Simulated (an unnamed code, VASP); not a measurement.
# What PBE and G₀W₀@PBE cost for InO

The system is a crystal of composition InO. A run at the G₀W₀@PBE level (4 atoms, 4×4×1 k mesh) finished in 4.5 min in VASP, with 4 MPI ranks on an Intel Xeon Platinum 8488C (Sapphire Rapids).

Cell: 4 atoms, space group P-6m2, edges of 3.454, 3.454 and 15.877 Å, angles of 90°, 90° and 120°, 41.00 Å³ per atom. Single points, run with VASP 6.6.1. Settings: no spin polarisation.

| Method | Basis | k mesh | Gap (eV) | Largest force (eV/Å) | Wall time | Hardware | Notes |
| --- | --- | --- | --- | --- | --- | --- | --- |
| PBE | PAW (In_d, O), 600 eV | 6×6×1 | 0.36 | 0.012 | 51 s | 1 MPI rank, Intel Xeon Platinum 8375C (Ice Lake) | also forces and stress |
| r²SCAN | PAW (In_d, O), 660 eV | 5×5×1 | 0.80 | 0.347 | 3.3 min | 1 MPI rank, Intel Xeon 6975P-C (Granite Rapids) | also forces, stress and fields on a grid |
| G₀W₀@PBE | PAW (In_d_GW, O_GW), 500 eV | 4×4×1 | 1.82 | – | 4.5 min | 4 MPI ranks, Intel Xeon Platinum 8488C (Sapphire Rapids) | 439 bands; screening to 120 eV; PRECFOCK = Fast |
| evGW₀@PBE | PAW (In_d_GW, O_GW), 500 eV | 4×4×1 | 2.04 | – | 12 min | 4 MPI ranks, Intel Xeon Platinum 8488C (Sapphire Rapids) | 439 bands; screening to 120 eV; 4 iterations; PRECFOCK = Fast |

No ratio to PBE is drawn for r²SCAN, G₀W₀@PBE or evGW₀@PBE, since the runs differ in hardware and settings. The 1.82 eV of G₀W₀@PBE is a quasiparticle gap; its starting point has 0.47 eV. The time of r²SCAN includes a first step with PBE, which took 45 s. Of the 12 min for evGW₀@PBE, the GW step itself took 8.3 min. A busy host probably lengthened the run of evGW₀@PBE.

The cell is the same as above. Single points with forces and stress, computed with the unnamed code. Settings: no spin polarisation.

| Method | Basis | k mesh | Gap (eV) | Largest force (eV/Å) | Hardware | Notes |
| --- | --- | --- | --- | --- | --- | --- |
| PBE | PAW, 420 eV | 5×5×1 | 0.46 | 0.049 | 2 threads, Arm Neoverse V1 | also fields on a grid |
| r²SCAN | PAW, 500 eV | 9×9×2 | 0.71 | 0.407 | 2 threads, Arm Neoverse V1 | also bands on a path |
| PBE0 | PAW, 420 eV | 5×5×1 | 1.92 | 0.600 | 2 threads, Arm Neoverse V1 | also fields on a grid |
| PBE0 | PAW, 420 eV | 6×6×2 | 1.78 | 0.600 | 1 × NVIDIA H100 + 2 threads, AMD EPYC 7R13 (Zen 3) | also bands on a path |

From PBE to PBE0 (CPU) the gap goes from 0.46 to 1.92 eV.

The starting cell is the same as above. Relaxations of cell and atoms, computed with the unnamed code. Settings: no spin polarisation.

| Method | Basis | k mesh | Relaxed volume (Å³/atom) | Gap (eV) | Hardware |
| --- | --- | --- | --- | --- | --- |
| PBE | PAW, 420 eV | 12×12×4 | 40.88 | 0.36 | 1 thread, Arm Neoverse V2 |
| r²SCAN | PAW, 500 eV | 6×6×1 | 39.99 | 0.71 | 1 thread, Intel Xeon 6975P-C (Granite Rapids) |

Each step of the G₀W₀@PBE run was launched with `mpirun -np 4 vasp_std > vasp.out`.

Each time is the wall time of a single run on a host shared with other jobs, which makes it rough. Gaps are read on the k mesh, which can miss the band edges. Results belong to these settings; their convergence is not shown here.

A second look at the settings:

The output of some of the VASP runs behind these results holds a warning:

```
Automatic setting of frequency mesh for GW failed. Frequency mesh
properly not suitable for determining QP energies. Consider
increasing number of kpoints.
```

The frequency grid is too coarse. The warning speaks of k-points, but it appears when OMEGAMAX/NOMEGA is more than about half the Kohn–Sham gap, and a denser frequency grid ends it on the same k mesh.

Each run in the table below was done again with the change shown and all else as before, and then once more to test whether that is enough. The warning no longer appears. No other runs are compared here.

| run | change | quantity | first run | second run | third run |
| --- | --- | --- | --- | --- | --- |
| InO, PBE, 4×4×1 mesh, NELMGW 4 | NOMEGA 50 → 144, OMEGAMAX default → 30, then NOMEGA 240 | quasiparticle gap (eV) | 2.04 | 2.00 | 1.99 |
| InO, PBE, 4×4×1 mesh, NELMGW 1 | NOMEGA 50 → 144, OMEGAMAX default → 30, then NOMEGA 240 | quasiparticle gap (eV) | 1.82 | 1.79 | 1.78 |

The first change moves the values by up to 0.04 eV, and the next by up to 0.01 eV, which is a guide to the uncertainty that this setting still leaves. The k mesh, the bands and the response cutoff are unchanged, so this says nothing about their convergence.

All runs used VASP 6.6.1, the later ones in a build with local bug fixes that don't change this comparison. The second runs took 19 min to 34 min each on one core of an Intel Xeon, on a shared host.

One of the unnamed-code runs was started with:

```sh
dft run input.yaml --threads 2 --pin off --max-ram 5632MiB --backend cpu --events-out ev --progress --plain --runs-dir out
```
